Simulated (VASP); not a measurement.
# RuPtSe3 (Pm-3m) in VASP: notebook

Runs on RuPtSe3. Level: PBE. Tasks: single point, relaxation of cell and atoms.

All numbers are computed with VASP 6.6.1; they aren't measurements. Logs are shortened: lines on timing, memory, paths and dates and some standing lists are left out, and cuts for length are marked.

## Step 1: The crystal as given

Symmetry: Pm-3m, No. 221, cubic system. Conventional cell: a = 4.798 Å, b = 4.798 Å, c = 4.798 Å, α = 90.00°, β = 90.00°, γ = 90.00°. Ru (site symmetry m-3m) is surrounded by 6 Se at 2.40 Å. Pt (site symmetry m-3m) has 12 Se at 3.39 Å as nearest neighbours. Se (site symmetry 4/mmm) has 2 Ru at 2.40 Å as nearest neighbours.

The cell was built by a generator and needn't be a form met in nature.

## Step 2: Single point, PBE

INCAR

```
  ALGO = Normal
  EDIFF = 1E-6
  ENCUT = 520
  GGA = PE
  ISIF = 2
  ISMEAR = 0
  LASPH = True
  LCHARG = False
  LREAL = False
  LWAVE = False
  NBANDS = 29
  NELM = 100
  PREC = Accurate
  SIGMA = 0.1
```

KPOINTS

```
k-points
0
Gamma
  4 4 4
```

POSCAR

```
RuPtSe3
1.0
    4.7984084862      0.0000000000      0.0000000000
    0.0000000000      4.7984084862      0.0000000000
    0.0000000000      0.0000000000      4.7984084862
Ru Pt Se
1 1 3
Direct
    0.5000000000      0.5000000000      0.5000000000
    0.0000000000      0.0000000000      0.0000000000
    0.0000000000      0.5000000000      0.5000000000
    0.5000000000      0.0000000000      0.5000000000
    0.5000000000      0.5000000000      0.0000000000
```

Potentials or basis: VASP PAW PBE potentials, release 64 (Ru_pv, Pt, Se).

On the command line:

```bash
$ cat potpaw_PBE.64/Ru_pv/POTCAR potpaw_PBE.64/Pt/POTCAR potpaw_PBE.64/Se/POTCAR > POTCAR
$ mpirun -np 1 vasp_std > vasp.out
```

OUTCAR:

```text
EDIFF = 1E-6
   ENCUT = 520
   GGA = PE
   ISIF = 2
   ISMEAR = 0
   LASPH = True
   LREAL = False
   NELM = 100
   PREC = Accurate

 ion  position               nearest neighbor table
   1  0.500  0.500  0.500-   3 2.40   4 2.40   5 2.40   5 2.40   4 2.40   3 2.40
   2  0.000  0.000  0.000-
   3  0.000  0.500  0.500-   1 2.40   1 2.40
   4  0.500  0.000  0.500-   1 2.40   1 2.40
   5  0.500  0.500  0.000-   1 2.40   1 2.40

  LATTYP: Found a simple cubic cell.
 ALAT       =     4.7984084862

  Lattice vectors:

 A1 = (   4.7984084862,   0.0000000000,   0.0000000000)
 A2 = (   0.0000000000,   4.7984084862,   0.0000000000)
 A3 = (   0.0000000000,   0.0000000000,   4.7984084862)

Analysis of symmetry for initial positions (statically):
=====================================================================
 Subroutine PRICEL returns:
 Original cell was already a primitive cell.

 Routine SETGRP: Setting up the symmetry group for a
 simple cubic supercell.

 Subroutine GETGRP returns: Found 48 space group operations
 (whereof 48 operations were pure point group operations)
 out of a pool of 48 trial point group operations.

The static configuration has the point symmetry O_h .

Analysis of symmetry for dynamics (positions and initial velocities):
=====================================================================
 Subroutine PRICEL returns:
 Original cell was already a primitive cell.

 Routine SETGRP: Setting up the symmetry group for a
 simple cubic supercell.

 Subroutine GETGRP returns: Found 48 space group operations
 (whereof 48 operations were pure point group operations)
 out of a pool of 48 trial point group operations.

The dynamic configuration has the point symmetry O_h .

 Subroutine INISYM returns: Found 48 space group operations
 (whereof 48 operations are pure point group operations),
 and found     1 'primitive' translations

----------------------------------------------------------------------------------------

                                     Primitive cell

  volume of cell :     110.4820

  direct lattice vectors                    reciprocal lattice vectors
     4.798408486  0.000000000  0.000000000     0.208402432  0.000000000  0.000000000
     0.000000000  4.798408486  0.000000000     0.000000000  0.208402432  0.000000000
     0.000000000  0.000000000  4.798408486     0.000000000  0.000000000  0.208402432

  length of vectors
     4.798408486  4.798408486  4.798408486     0.208402432  0.208402432  0.208402432

  position of ions in fractional coordinates (direct lattice)
     0.500000000  0.500000000  0.500000000
     0.000000000  0.000000000  0.000000000
     0.000000000  0.500000000  0.500000000
     0.500000000  0.000000000  0.500000000
     0.500000000  0.500000000  0.000000000

  ion indices of the primitive-cell ions
   primitive index   ion index
                 1           1
                 2           2
                 3           3
                 4           4
                 5           5

----------------------------------------------------------------------------------------

 KPOINTS: k-points

Automatic generation of k-mesh.
 Grid dimensions read from file:
 generate k-points for:    4    4    4

 Generating k-lattice:

  Cartesian coordinates                     Fractional coordinates (reciprocal lattice)
     0.052100608  0.000000000  0.000000000     0.250000000  0.000000000  0.000000000
     0.000000000  0.052100608  0.000000000     0.000000000  0.250000000  0.000000000
     0.000000000  0.000000000  0.052100608     0.000000000  0.000000000  0.250000000

  Length of vectors
     0.052100608  0.052100608  0.052100608

  Shift w.r.t. Gamma in fractional coordinates (k-lattice)
     0.000000000  0.000000000  0.000000000

 Subroutine IBZKPT returns following result:
 ===========================================

 Found     10 irreducible k-points:

 Following reciprocal coordinates:
            Coordinates               Weight
  0.000000  0.000000  0.000000      1.000000
  0.250000  0.000000  0.000000      6.000000
  0.500000  0.000000  0.000000      3.000000
  0.250000  0.250000  0.000000     12.000000
  0.500000  0.250000  0.000000     12.000000
  0.500000  0.500000  0.000000      3.000000
  0.250000  0.250000  0.250000      8.000000
  0.500000  0.250000  0.250000     12.000000
  0.500000  0.500000  0.250000      6.000000
  0.500000  0.500000  0.500000      1.000000
   k-points           NKPTS =     10   k-points in BZ     NKDIM =     10   number of bands    NBANDS=     29
   number of dos      NEDOS =    301   number of ions     NIONS =      5
   total plane-waves  NPLWV =  46656
   dimension x,y,z NGX =    36 NGY =   36 NGZ =   36
   dimension x,y,z NGXF=    72 NGYF=   72 NGZF=   72
   ions per type =               1   1   3
   NGX,Y,Z   is equivalent  to a cutoff of  12.47, 12.47, 12.47 a.u.
   NGXF,Y,Z  is equivalent  to a cutoff of  24.95, 24.95, 24.95 a.u.
 SYSTEM =  unknown system
   PREC   = accura    normal or accurate (medium, high low for compatibility)
   ISTART =      0    job   : 0-new  1-cont  2-samecut
   ICHARG =      2    charge: 1-file 2-atom 10-const
   ISPIN  =      1    spin polarized calculation?
   LNONCOLLINEAR =      F non collinear calculations
   LSORBIT =      F    spin-orbit coupling
   LASPH  =      T    aspherical Exc in radial PAW
   ENCUT  =  520.0 eV  38.22 Ry    6.18 a.u.   8.92  8.92  8.92*2*pi/ulx,y,z
   NELM   =    100;   NELMIN=  2; NELMDL= -5     # of ELM steps
   EDIFF  = 0.1E-05   stopping-criterion for ELM
   LREAL  =      F    real-space projection
   EDIFFG = 0.1E-04   stopping-criterion for IOM
   NSW    =      0    number of steps for IOM
   IBRION =     -1    ionic relax: 0-MD 1-quasi-New 2-CG
   NFREE  =      0    steps in history (QN), initial steepest desc. (CG)
   ISIF   =      2    stress and relaxation
   ISYM   =      2    0-nonsym 1-usesym 2-fastsym
   POTIM  = 0.5000    time-step for ionic-motion
   TEBEG  =    0.0;   TEEND  =   0.0 temperature during run
   PSTRESS=    0.0 pullay stress
   NELECT =      42.0000    total number of electrons
   NUPDOWN=      -1.0000    fix difference up-down
   EMIN   =  10.00;   EMAX   =-10.00  energy-range for DOS
   EFERMI =   0.00;   METHOD = LEGACY
   ISMEAR =     0;   SIGMA  =   0.10  broadening in eV -4-tet -1-fermi 0-gaus
   EFERMI_NEDOS =   21; number of points for ismear=-14 and -15
   IALGO  =     38    algorithm
   IMIX   =      4    mixing-type and parameters
     AMIX     =   0.40;   BMIX     =  1.00
     AMIX_MAG =   1.60;   BMIX_MAG =  1.00
  volume/ion in A,a.u.               =      22.10       149.11
  Fermi-wavevector in a.u.,A,eV,Ry     =   1.185935  2.241091 19.135787  1.406441
  Thomas-Fermi vector in A             =   2.322118
   LORBIT       =      0    0 simple, 1 ext, 2 COOP (PROOUT), +10 PAW based schemes
   GGA     = PE    functional components
   LHFCALC =     F    Hartree Fock is set to
   AEXX    =    0.0000 exact exchange contribution
   IVDW    =     0    specifies the selected vdW correction
   LEPSILON=     F    determine dielectric tensor
   LRPA    =     F    only Hartree local field effects (RPA)
 non-spin polarized calculation
 Gauss-broadening in eV      SIGMA  =   0.10
  energy-cutoff  :      520.00
  volume of cell :      110.48
 maximum number of plane-waves:      3016
 NGX is ok and might be reduce to    36
   NGX = 17   NGY = 17   NGZ = 17

 number of electron      41.9999998 magnetization

 Free energy of the ion-electron system (eV)
  ---------------------------------------------------
  ext. energy  EPLUGINS =         0.00000000
  ---------------------------------------------------
  free energy    TOTEN  =       -21.46401617 eV

  energy without entropy =      -21.41960607  energy(sigma->0) =      -21.44181112

 E-fermi :   4.9743     XC(G=0): -10.4004

 val. band max:        4.9625799440   @ k =   0.2500   0.2500   0.0000
 cond. band min:       5.0667559763   @ k =   0.2500   0.2500   0.0000
 fundamental gap:      0.1041760323
 Fermi energy:         4.9742592585

 k-point     1 :       0.0000    0.0000    0.0000
  band No.  band energies     occupation
      1     -38.0160      2.00000
      2     -38.0160      2.00000
      3     -38.0160      2.00000
      4      -9.5738      2.00000
      5      -7.9057      2.00000
      6      -7.9057      2.00000
[... 21 lines left out ...]
     28      11.9979      0.00000
     29      11.9979      0.00000

 k-point     2 :       0.2500    0.0000    0.0000
  band No.  band energies     occupation
      1     -38.0159      2.00000
      2     -38.0159      2.00000
      3     -38.0159      2.00000
      4      -9.3471      2.00000
      5      -7.9700      2.00000
      6      -7.8874      2.00000
[... 21 lines left out ...]
     28      11.6201      0.00000
     29      12.2153      0.00000

 k-point     3 :       0.5000    0.0000    0.0000
  band No.  band energies     occupation
      1     -38.0158      2.00000
      2     -38.0158      2.00000
      3     -38.0158      2.00000
      4      -9.0524      2.00000
      5      -8.0983      2.00000
      6      -7.8688      2.00000
[... 21 lines left out ...]
     28      11.4474      0.00000
     29      11.4474      0.00000

 k-point     4 :       0.2500    0.2500    0.0000
  band No.  band energies     occupation
      1     -38.0158      2.00000
      2     -38.0158      2.00000
      3     -38.0158      2.00000
      4      -9.1173      2.00000
      5      -7.9611      2.00000
      6      -7.9182      2.00000
[... 149 lines left out ...]
     28      11.2259      0.00000
     29      12.5881      0.00000

 k-point     9 :       0.5000    0.5000    0.2500
  band No.  band energies     occupation
      1     -38.0156      2.00000
      2     -38.0156      2.00000
      3     -38.0156      2.00000
      4      -8.2503      2.00000
      5      -7.9829      2.00000
      6      -7.9829      2.00000
[... 21 lines left out ...]
     28      12.3260      0.00000
     29      12.3263      0.00000

 k-point    10 :       0.5000    0.5000    0.5000
  band No.  band energies     occupation
      1     -38.0155      2.00000
      2     -38.0155      2.00000
      3     -38.0155      2.00000
      4      -7.9572      2.00000
      5      -7.9572      2.00000
      6      -7.9572      2.00000
[... 21 lines left out ...]
     28      11.8133      0.00000
     29      11.8133      0.00000

------------------------ aborting loop because EDIFF is reached ----------------------------------------

  FORCE on cell =-STRESS in cart. coord.  units (eV):
  Direction    XX          YY          ZZ          XY          YZ          ZX
  --------------------------------------------------------------------------------------
  -------------------------------------------------------------------------------------
  Total       -0.1955893     -0.1955893     -0.1955893      0.0000000     -0.0000000     -0.0000000
  in kB       -2.8363773     -2.8363773     -2.8363773      0.0000000     -0.0000000     -0.0000000
  external PRESSURE =      -2.8363773 kB  Pullay stress =       0.0000000 kB

 VOLUME and BASIS-vectors are now :
 -----------------------------------------------------------------------------
  energy-cutoff  :      520.00
  volume of cell :      110.48
      direct lattice vectors                 reciprocal lattice vectors
     4.798408486  0.000000000  0.000000000     0.208402432  0.000000000  0.000000000
     0.000000000  4.798408486  0.000000000     0.000000000  0.208402432  0.000000000
     0.000000000  0.000000000  4.798408486     0.000000000  0.000000000  0.208402432

 POSITION                                       TOTAL-FORCE (eV/Angst)
 -----------------------------------------------------------------------------------
      2.39920      2.39920      2.39920         0.000000      0.000000      0.000000
      0.00000      0.00000      0.00000         0.000000      0.000000      0.000000
      0.00000      2.39920      2.39920         0.000000      0.000000      0.000000
      2.39920      0.00000      2.39920         0.000000      0.000000      0.000000
      2.39920      2.39920      0.00000         0.000000      0.000000      0.000000
 -----------------------------------------------------------------------------------
    total drift:                                0.000000      0.000000      0.000000

  FREE ENERGIE OF THE ION-ELECTRON SYSTEM (eV)
  ---------------------------------------------------
  free  energy   TOTEN  =       -21.4640161737 eV

  energy  without entropy=      -21.4196060727  energy(sigma->0) =      -21.44181112
```

Run time: 21 s. Hardware: 1 thread of AMD EPYC 9R14 (Zen 4), shared host; peak memory 0.19 GiB.

What came out:

```yaml
Free_energy: -21.4640 eV
Pressure: -0.3 GPa
Band_gap_on_the_k_mesh: none (metal or under the smearing width)
```

The run has no spin-orbit coupling, so splittings on Pt are missing.

## Step 3: Relaxation of cell and atoms, PBE

This run uses another cell than the first one, of 20.20 Å³/atom, 0.914 times its volume.

INCAR

```
SYSTEM = RuPtSe3
PREC = Accurate
ENCUT = 600
EDIFF = 1E-6
ISMEAR = 0
SIGMA = 0.1
LREAL = .FALSE.
LASPH = .TRUE.
NELM = 80
ALGO = Normal
ISIF = 3
LWAVE = .FALSE.
LCHARG = .FALSE.
GGA = PE
IBRION = 2
NSW = 90
EDIFFG = -0.04
```

KPOINTS

```
Automatic mesh
0
G
  4 4 4
  0 0 0
```

POSCAR, as its differences from that of step 2:

```diff
@@ -2,5 +2,5 @@
 1.0
-    4.7984084862      0.0000000000      0.0000000000
-    0.0000000000      4.7984084862      0.0000000000
-    0.0000000000      0.0000000000      4.7984084862
+    4.6570489081      0.0000000000      0.0000000000
+    0.0000000000      4.6570489081      0.0000000000
+    0.0000000000      0.0000000000      4.6570489081
 Ru Pt Se
```

Potentials or basis: VASP PAW PBE potentials, release 64 (Ru_pv, Pt, Se).

On the command line:

```bash
$ cat potpaw_PBE.64/Ru_pv/POTCAR potpaw_PBE.64/Pt/POTCAR potpaw_PBE.64/Se/POTCAR > POTCAR
$ mpirun -np 1 vasp_std > vasp.out
```

Wall time 69 s (1 thread of AMD EPYC 9R14 (Zen 4), shared host); peak memory 0.23 GiB.

The run converged. Its results:

- Free energy: -21.4471 eV
- Relaxed volume: 22.03 Å³/atom
- Relaxed cell: a = 4.794 Å, b = 4.794 Å, c = 4.794 Å, α = 90.00°, β = 90.00°, γ = 90.00°
- Space group after relaxing (to 0.05 Å): Pm-3m (No. 221)
- Energy gained by relaxing: 46.2 meV/atom
- Ionic steps: 3
- Pressure after relaxing: -0.1 GPa

The path:
```csv
step,energy change (eV),largest force (eV/Å),pressure (GPa),volume (Å³)
1,0.0000,0.0000,8.86,101.00
2,-0.0974,0.0000,-4.92,118.23
3,-0.2310,0.0000,-0.08,110.17
```

Final structure:
```xyz
5
Lattice="4.7940 0.0000 0.0000 0.0000 4.7940 0.0000 0.0000 0.0000 4.7940" Properties=species:S:1:pos:R:3 pbc="T T T"
Ru    2.3970    2.3970    2.3970
Pt    0.0000    0.0000    0.0000
Se    0.0000    2.3970    2.3970
Se    2.3970    0.0000    2.3970
Se    2.3970    2.3970    0.0000
```

Levels at points of the mesh, in eV from the Fermi level:
| k point | band 18 | band 19 | band 20 | band 21 | band 22 | band 23 | band 24 | band 25 |
| --- | --- | --- | --- | --- | --- | --- | --- | --- |
| (0.00, 0.00, 0.00) | -1.24 | -1.24 | -1.24 | -0.87 | -0.66 | -0.66 | -0.49 | -0.49 |
| (0.50, 0.00, 0.00) | -1.20 | -0.83 | -0.06 | 0.13 | 0.13 | 0.28 | 0.28 | 1.36 |
| (0.50, 0.50, 0.00) | -1.22 | -1.20 | -0.75 | 0.17 | 0.71 | 0.92 | 0.92 | 2.37 |
| (0.50, 0.50, 0.50) | -1.04 | -0.15 | -0.15 | -0.15 | 0.38 | 0.38 | 0.38 | 5.74 |

Caveat: the bands computed are all filled at some k points, so no gap is given. The run has no spin-orbit coupling, so splittings on Pt are missing.

## Step 4: Single point, PBE, collinear spin, typed start

This run uses another cell than the first one, of 20.20 Å³/atom, 0.914 times its volume.

INCAR

```
  ALGO = Normal
  EDIFF = 1E-7
  ENCUT = 520
  GGA = PE
  ISIF = 2
  ISMEAR = 0
  ISPIN = 2
  LASPH = True
  LCHARG = True
  LELF = True
  LMAXMIX = 4
  LORBIT = 11
  LREAL = False
  LVHAR = True
  LWAVE = False
  MAGMOM = 1 0 0 0 0
  NBANDS = 33
  NELM = 150
  PREC = Accurate
  SIGMA = 0.1
```

KPOINTS

```
k-points
0
Gamma
  4 4 4
```

POSCAR is that of step 3.

On the command line:

```bash
$ cat potpaw_PBE.64/Ru_pv/POTCAR potpaw_PBE.64/Pt/POTCAR potpaw_PBE.64/Se/POTCAR > POTCAR
$ mpirun -np 1 vasp_std > vasp.out
```

Wall time 59 s (1 thread of AMD EPYC 9R14 (Zen 4), shared host); peak memory 0.24 GiB.

It converged, with:

* Free energy: -21.2321 eV
* Pressure: 8.8 GPa
* Band gap on the k mesh: none (metal or under the smearing width)
* Net moment: 0.00 μB per cell
* Valence electrons inside the program's atomic spheres: Ru 12.97; Pt 8.73; Se 3.80

Levels at points of the mesh, in eV from the Fermi level:
Spin up:
```
           k point  band 19  band 20  band 21  band 22  band 23  band 24
(0.00, 0.00, 0.00)    -1.45    -1.45    -1.04    -0.67    -0.67    -0.51
(0.50, 0.00, 0.00)    -0.89    -0.05     0.17     0.17     0.25     0.25
(0.50, 0.50, 0.00)    -1.39    -0.94     0.29     0.83     1.03     1.03
(0.50, 0.50, 0.50)    -0.30    -0.30    -0.30     0.45     0.45     0.45
```
Spin down:
```tsv
k point	band 18	band 19	band 20	band 21	band 22	band 23	band 24	band 25
(0.00, 0.00, 0.00)	-1.45	-1.45	-1.45	-1.04	-0.67	-0.67	-0.51	-0.51
(0.50, 0.00, 0.00)	-1.40	-0.89	-0.05	0.17	0.17	0.25	0.25	1.48
(0.50, 0.50, 0.00)	-1.44	-1.39	-0.94	0.29	0.83	1.03	1.03	2.61
(0.50, 0.50, 0.50)	-1.34	-0.30	-0.30	-0.30	0.45	0.45	0.45	6.42
```

## Step 5: Single point, PBE

This run uses another cell than the first one, of 21.93 Å³/atom, 0.993 times its volume.

INCAR

```
SYSTEM = RuPtSe3
PREC     = Accurate       ! precision mode
ENCUT    = 520            ! plane-wave cutoff, eV
EDIFF    = 1E-6           ! SCF threshold, eV
ISMEAR   = 0              ! smearing method
SIGMA    = 0.1            ! smearing width, eV
LREAL    = .False.        ! projectors in reciprocal space
LASPH    = .True.         ! aspherical terms in the spheres
NELM     = 100            ! most SCF steps
ALGO     = Normal         ! electronic algorithm
ISIF     = 2              ! what is computed and relaxed
LWAVE    = .False.        ! write WAVECAR
LCHARG   = .True.         ! write CHGCAR
GGA      = PE             ! functional
LELF     = .True.         ! ELF
LVHAR    = .True.       
NBANDS   = 29             ! bands
```

KPOINTS

```
Automatic mesh
0
Gamma
  8 8 8
  0 0 0
```

POSCAR, as its differences from that of step 4:

```diff
@@ -2,5 +2,5 @@
 1.0
-    4.6570489081      0.0000000000      0.0000000000
-    0.0000000000      4.6570489081      0.0000000000
-    0.0000000000      0.0000000000      4.6570489081
+    4.7866273019      0.0000000000      0.0000000000
+    0.0000000000      4.7866273019      0.0000000000
+    0.0000000000      0.0000000000      4.7866273019
 Ru Pt Se
```

On the command line:

```bash
$ cat potpaw_PBE.64/Ru_pv/POTCAR potpaw_PBE.64/Pt/POTCAR potpaw_PBE.64/Se/POTCAR > POTCAR
$ mpirun -np 1 vasp_std > vasp.out
```

Run time: 64 s. Hardware: 1 thread of AMD EPYC 9R14 (Zen 4), shared host; peak memory 0.25 GiB.

The run converged. Its results:

```yaml
Free_energy: -21.5284 eV
Pressure: 0.1 GPa
Band_gap_on_the_k_mesh: none (metal or under the smearing width)
```

Levels at points of the mesh, in eV from the Fermi level:
```
           k point  band 18  band 19  band 20  band 21  band 22  band 23  band 24  band 25
(0.00, 0.00, 0.00)    -1.22    -1.22    -1.22    -0.86    -0.67    -0.67    -0.51    -0.51
(0.50, 0.00, 0.00)    -1.18    -0.85    -0.04     0.14     0.14     0.27     0.27     1.35
(0.50, 0.50, 0.00)    -1.21    -1.18    -0.75     0.16     0.71     0.92     0.92     2.39
(0.50, 0.50, 0.50)    -1.02    -0.16    -0.16    -0.16     0.38     0.38     0.38     5.75
```

## Step 6: Summary

| task | spin | cell | k mesh | cutoff (eV) | gap on the mesh (eV) | pressure (GPa) |
| --- | --- | --- | --- | --- | --- | --- |
| single point | off | Pm-3m, 22.1 Å³/atom | 4 × 4 × 4 | 520 | none | -0.3 |
| relaxation of cell and atoms | off | relaxed | 4 × 4 × 4 | 600 | - | -0.1 |
| single point | collinear, typed start | Pm-3m, 20.2 Å³/atom | 4 × 4 × 4 | 520 | none | 8.8 |
| single point | off | Pm-3m, 21.93 Å³/atom | 8 × 8 × 8 | 520 | none | 0.1 |

Alike in all rows: level PBE; potentials or basis VASP PAW PBE potentials, release 64 (Ru_pv, Pt, Se); smearing gaussian 0.1 eV.

Every run on the cell as given and a fine mesh finds a metal.

Caveats: the bands computed are all filled at some k points, so no gap is given (some runs).

Total energies depend on the potentials used, so only differences within one code and one set of settings carry meaning.

The «fundamental gap» in VASP's log is the distance between the sampled levels on either side of the Fermi energy, which even a metal has on a finite mesh.

Follow-up:

The output of one of the VASP runs behind these results (RuPtSe3, PBE, 4×4×4 mesh) holds a warning:

```
Your highest band is occupied at some k-points! Unless you are
performing a calculation for an insulator or semiconductor, without
unoccupied bands, you have included TOO FEW BANDS!! Please increase
the parameter NBANDS in file INCAR to ensure that the highest band
is unoccupied at all k-points. It is always recommended to include
a few unoccupied bands to accelerate the convergence of
molecular-dynamics runs (even for insulators or semiconductors),
since the presence of unoccupied bands improves wavefunction
prediction and helps to suppress 'band-crossings'.
```

With 25 bands the highest one wasn't always empty. A run without an empty band can't tell whether further states should be occupied, and if they should, its results are off.

So the calculation was run again with this line in the INCAR, all else as before:

```
NBANDS = 35
```

The warning no longer appears.

|  | first run | second run |
| --- | --- | --- |
| energy per atom, σ → 0 (eV) | -4.2850 | -4.2880 |
| relaxed volume per atom (Å³) | 22.03 | 22.03 |
| relaxed length of the first cell vector (Å) | 4.794 | 4.794 |

With the change the energy per atom falls by 0.0030 eV. As far as this setting goes, the second run's values are the better ones. The other settings and the input cell are as before, and weren't tested.

Both runs used VASP 6.6.1, the later one in a build with local bug fixes that don't change this comparison. The second took 126 s on one core of an Intel Xeon Platinum 8375C, on a shared host.
